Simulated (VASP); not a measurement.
Crystal: MgO.

```
Mg O
1.0
     2.89395    0.00000    0.00000
    -1.44698    2.50623    0.00000
     0.00000    0.00000    2.59929
Mg O
1 1
Direct
  0.00000 0.00000 0.00000
  0.33333 0.66667 0.50000
```

This cell differs from its parent crystal: strain -0.015 along x and y, -0.030 along z.

Base run:

- Program: VASP 6.6.1
- Functional: LDA
- Potentials or basis: VASP PAW LDA potentials, release 64 (Mg, O)
- Cutoff: 520 eV
- k mesh: 9 × 9 × 8
- Occupations: gaussian, width 0.05 eV
- Spin: no spin polarisation

Its results: band gap on the k mesh 3.31 eV, indirect (least direct gap 3.70 eV); pressure -2.3 GPa.

Question: The run is repeated on the same cell with these changes: potentials or basis from VASP PAW LDA potentials, release 64 (Mg, O) to VASP PAW LDA potentials, release 64 (Mg_sv, O); cutoff from 520 eV to 600 eV; further incar settings from ALGO = Normal; EDIFF = 1e-06; NBANDS = 11 to ALGO = Normal; EDIFF = 1e-06; NBANDS = 15; valence electrons from 8 to 16. What comes out?

Answer: Band gap on the k mesh 3.34 eV, indirect (least direct gap 3.72 eV); pressure -0.4 GPa.

Caveats: the cutoff is under 1.25 times the usual one of these potentials, so pressure, stress and relaxed cells hold a basis-set (Pulay) error (some runs).

A k mesh can miss the band edges.

Follow-up:

There is a fault in the input of one of the VASP runs behind these results (MgO, LDA, 9×9×8 mesh, Mg_sv). ENCUT = 600 eV leaves little margin over the default cutoff (ENMAX) of the Mg_sv potential. An incomplete basis shows most in the stress, where it acts as a false pressure (Pulay stress), and so also in a relaxed cell. The usual choice for stresses is about 1.3 times the largest ENMAX.

So the calculation was run again with this line in the INCAR, and nothing else changed:

```
ENCUT = 650
```

|  | first run | second run |
| --- | --- | --- |
| pressure (GPa) | -0.37 | -0.74 |
| gap on the k mesh (eV) | 3.34 | 3.34 |

With the change the pressure falls by 0.37 GPa. As far as this setting goes, the second run's values are the better ones. The other settings and the input cell are as before, and weren't tested.

Both runs used VASP 6.6.1, the later one in a build with local bug fixes that don't change this comparison. The second took 6.9 s on one core of an Intel Xeon 6975P-C, on a shared host.

The runs were launched with `mpirun -np 1 vasp_std > vasp.out`.
